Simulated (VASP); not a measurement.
Set up this calculation in VASP 6.6.1, as the native input.

```yaml
Task: relaxation of cell and atoms
Functional: PBEsol
Potentials_or_basis: VASP PAW PBE potentials, release 64 (Ir)
Cutoff: 600 eV
k_mesh: 9 × 9 × 2
Occupations: gaussian, width 0.1 eV
Spin: no spin polarisation
Dipole_correction: no
Further_INCAR_settings: ALGO = Normal; EDIFF = 1e-06; IBRION = 2; EDIFFG = -0.04; NSW = 90; ISIF = 3
```

The structure of Ir lies in POSCAR:

```
Ir
1.0
    2.7989532549      0.0000000000      0.0000000000
   -1.3994766274      2.4239646228      0.0000000000
    0.0000000000      0.0000000000      9.0271766845
Ir
4
Direct
    0.0000000000      0.0000000000      0.0000000000
    0.0000000000      0.0000000000      0.5000000000
    0.3333333333      0.6666666667      0.7500000000
    0.6666666667      0.3333333333      0.2500000000
```

The cell was built by a generator and needn't be a form met in nature.

One way to write it, as run:

INCAR

```
PREC = Accurate
ENCUT = 600
EDIFF = 1E-6
ISMEAR = 0
SIGMA = 0.1
LREAL = F
LASPH = T
NELM = 100
ALGO = Normal
ISIF = 3
LWAVE = F
LCHARG = F
GGA = PS
IBRION = 2
NSW = 90
EDIFFG = -0.04
```

KPOINTS

```
Automatic mesh
0
Gamma
  9 9 2
```

Potentials or basis: VASP PAW PBE potentials, release 64 (Ir).

Launch:

```console
$ cat potpaw_PBE.64/Ir/POTCAR > POTCAR
$ mpirun -np 1 vasp_std > vasp.out
```

It gave:

```json
{
  "Relaxed volume": "14.12 Å³/atom",
  "Relaxed cell": "a = 2.720 Å, b = 2.720 Å, c = 8.814 Å, α = 90.00°, β = 90.00°, γ = 120.00°",
  "Space group after relaxing (to 0.05 Å)": "P6_3/mmc (No. 194)",
  "Energy gained by relaxing": "103.5 meV/atom",
  "Ionic steps": "10",
  "Pressure after relaxing": "0.0 GPa"
}
```

Caveat: the PAW data sets were made with another functional, which shifts forces and pressure a little.

It took 100 s on 1 thread of Intel(R) Xeon(R) 6975P-C (Granite Rapids), on a shared host, peak memory 0.21 GiB.

A second look at the settings:

There is a warning in the output of the VASP run above:

```
Your highest band is occupied at some k-points! Unless you are
performing a calculation for an insulator or semiconductor, without
unoccupied bands, you have included TOO FEW BANDS!! Please increase
the parameter NBANDS in file INCAR to ensure that the highest band
is unoccupied at all k-points. It is always recommended to include
a few unoccupied bands to accelerate the convergence of
molecular-dynamics runs (even for insulators or semiconductors),
since the presence of unoccupied bands improves wavefunction
prediction and helps to suppress 'band-crossings'.
```

With 22 bands the highest one wasn't always empty. A run without an empty band can't tell whether further states should be occupied, and if they should, its results are off.

The run was repeated with this line in the INCAR, all else as before:

```
NBANDS = 31
```

The warning no longer appears.

|  | first run | second run |
| --- | --- | --- |
| relaxed volume per atom (Å³) | 14.12 | 14.12 |
| relaxed length of the first cell vector (Å) | 2.720 | 2.720 |
| relaxed length of the third cell vector (Å) | 8.814 | 8.814 |

Here the values hardly move, which could only be known by checking.

Both runs used VASP 6.6.1, the later one in a build with local bug fixes. The second took 5.3 min on one core of an Intel Xeon Platinum 8375C, on a shared host.
